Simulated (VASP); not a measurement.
MgO:

```xyz
6
Lattice="2.8214 0.0000 0.0000 0.0000 3.1847 0.0000 0.0000 0.0000 7.3582" Properties=species:S:1:pos:R:3 pbc="T T T"
Mg    1.4107    1.5923    1.3101
Mg    1.4107    1.5923    6.0481
Mg    0.0000    0.0000    3.6791
O     1.4107    0.0000    2.3690
O     0.0000    1.5923    0.0000
O     1.4107    0.0000    4.9892
```

Base run:

```yaml
Program: VASP 6.6.1
Functional: PBE
Potentials_or_basis: VASP PAW PBE potentials, release 64 (Mg_sv, O)
Cutoff: 600 eV
k_mesh: 6 × 6 × 4
Occupations: gaussian, width 0.1 eV
Spin: no spin polarisation
```

Its results: band gap on the k mesh 1.01 eV, indirect (least direct gap 1.47 eV); pressure 19.4 GPa; largest force 1.024 eV/Å.

Problem. The run is repeated on the same cell with these changes: potentials or basis from VASP PAW PBE potentials, release 64 (Mg_sv, O) to VASP PAW PBE potentials, release 64 (Mg, O); cutoff from 600 eV to 520 eV; further incar settings from ALGO = Normal; EDIFF = 1e-06; NBANDS = 33 to ALGO = Normal; EDIFF = 1e-07; NBANDS = 21; valence electrons from 48 to 24. What comes out?

Solution. Band gap on the k mesh 0.95 eV, indirect (least direct gap 1.41 eV); pressure 19.2 GPa; largest force 1.069 eV/Å.

Caveats: forces of over 1 eV/Å act on the atoms, so gaps and moduli don't describe the material at rest; the cutoff is under 1.25 times the usual one of these potentials, so pressure, stress and relaxed cells hold a basis-set (Pulay) error (some runs).

A k mesh can miss the band edges.

A second look at the settings:

A setting needs another look in one of the VASP runs behind these results (MgO, PBE, 6×6×4 mesh, Mg_sv). ENCUT = 600 eV leaves little margin over the default cutoff (ENMAX) of the Mg_sv potential. An incomplete basis shows most in the stress, where it acts as a false pressure (Pulay stress), and so also in a relaxed cell. The usual choice for stresses is about 1.3 times the largest ENMAX.

So the calculation was run again with this line in the INCAR, and nothing else changed:

```
ENCUT = 650
```

|  | first run | second run |
| --- | --- | --- |
| pressure (GPa) | 19.43 | 19.05 |
| gap on the k mesh (eV) | 1.01 | 1.01 |
| largest force on an atom (eV/Å) | 1.024 | 1.028 |

With the change the pressure falls by 0.38 GPa. As far as this setting goes, the second run's values are the better ones. The other settings and the input cell are as before, and weren't tested.

Both runs used VASP 6.6.1, the later one in a build with local bug fixes that don't change this comparison. The second took 66 s on one core of an Intel Xeon 6975P-C, on a shared host.

The runs were started with `mpirun -np 1 vasp_std > vasp.out`.
